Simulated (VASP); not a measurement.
Wanted: the native input for a VASP 6.6.1 run.

```
Task                   : relaxation of cell and atoms
Functional             : PBE
Potentials or basis    : VASP PAW PBE potentials, release 64 (Ti_sv, Mo_sv, Se)
Cutoff                 : 520 eV
k mesh                 : 3 × 3 × 3
Occupations            : gaussian, width 0.15 eV
Spin                   : no spin polarisation
Further INCAR settings : PREC = Normal; ALGO = Fast; EDIFF = 0.0001; IBRION = 2; EDIFFG = -0.08; NSW = 24; ISIF = 3
```

The structure of TiMoSe3 lies in POSCAR:

```
TiMoSe3
1.0
    4.6838316600      0.0000000000      0.0000000000
    0.0000000000      4.6838316600      0.0000000000
    0.0000000000      0.0000000000      4.6838316600
Ti Mo Se
1 1 3
Direct
    0.0000000000      0.0000000000      0.0000000000
    0.5000000000      0.5000000000      0.5000000000
    0.5000000000      0.5000000000      0.0000000000
    0.0000000000      0.5000000000      0.5000000000
    0.5000000000      0.0000000000      0.5000000000
```

The cell was built by a generator and needn't be a form met in nature.

The input as run:

INCAR

```
ALGO     = Fast           # electronic algorithm
EDIFF    = 1E-4           # SCF threshold, eV
EDIFFG   = -0.08          # ionic threshold
ENCUT    = 520            # plane-wave cutoff, eV
GGA      = PE             # functional
IBRION   = 2              # ionic algorithm
ISIF     = 3              # what is computed and relaxed
ISMEAR   = 0              # smearing method
LASPH    = True           # aspherical terms in the spheres
LCHARG   = False          # write CHGCAR
LREAL    = False          # projectors in reciprocal space
LWAVE    = False          # write WAVECAR
NELM     = 60             # most SCF steps
NSW      = 24             # ionic steps
PREC     = Normal         # precision mode
SIGMA    = 0.15           # smearing width, eV
```

KPOINTS

```
k-points
0
Gamma
  3 3 3
```

Potentials or basis: VASP PAW PBE potentials, release 64 (Ti_sv, Mo_sv, Se).

Command:

```bash
$ cat potpaw_PBE.64/Ti_sv/POTCAR potpaw_PBE.64/Mo_sv/POTCAR potpaw_PBE.64/Se/POTCAR > POTCAR
$ mpirun -np 1 vasp_std > vasp.out
```

Results of the run:

```
Relaxed volume                         : 23.72 Å³/atom
Relaxed cell                           : a = 4.913 Å, b = 4.913 Å, c = 4.913 Å, α = 90.00°, β = 90.00°, γ = 90.00°
Space group after relaxing (to 0.05 Å) : Pm-3m (No. 221)
Energy gained by relaxing              : 139.0 meV/atom
Ionic steps                            : 9
Pressure after relaxing                : 0.0 GPa
```

Caveat: the k mesh is coarse (spacing up to 0.45 Å⁻¹), so the values aren't converged; the volume moved by over 15 % at a fixed basis, so the end points are rough.

Run time: 2.4 min on 1 thread of Intel(R) Xeon(R) 6975P-C (Granite Rapids), on a shared host, peak memory 0.17 GiB.

Follow-up:

The output of the VASP run above holds a warning:

```
Your highest band is occupied at some k-points! Unless you are
performing a calculation for an insulator or semiconductor, without
unoccupied bands, you have included TOO FEW BANDS!! Please increase
the parameter NBANDS in file INCAR to ensure that the highest band
is unoccupied at all k-points. It is always recommended to include
a few unoccupied bands to accelerate the convergence of
molecular-dynamics runs (even for insulators or semiconductors),
since the presence of unoccupied bands improves wavefunction
prediction and helps to suppress 'band-crossings'.
```

With 26 bands the highest one wasn't always empty. A run without an empty band can't tell whether further states should be occupied, and if they should, its results are off.

So the calculation was run again with this line in the INCAR, all else as before:

```
NBANDS = 37
```

The warning no longer appears.

|  | first run | second run |
| --- | --- | --- |
| relaxed volume per atom (Å³) | 23.72 | 23.77 |
| relaxed length of the first cell vector (Å) | 4.913 | 4.917 |

Here the values hardly move, which could only be known by checking.

Both runs used VASP 6.6.1, the later one in a build with local bug fixes. The second took 64 s on one core of an Intel Xeon Platinum 8375C, on a shared host.
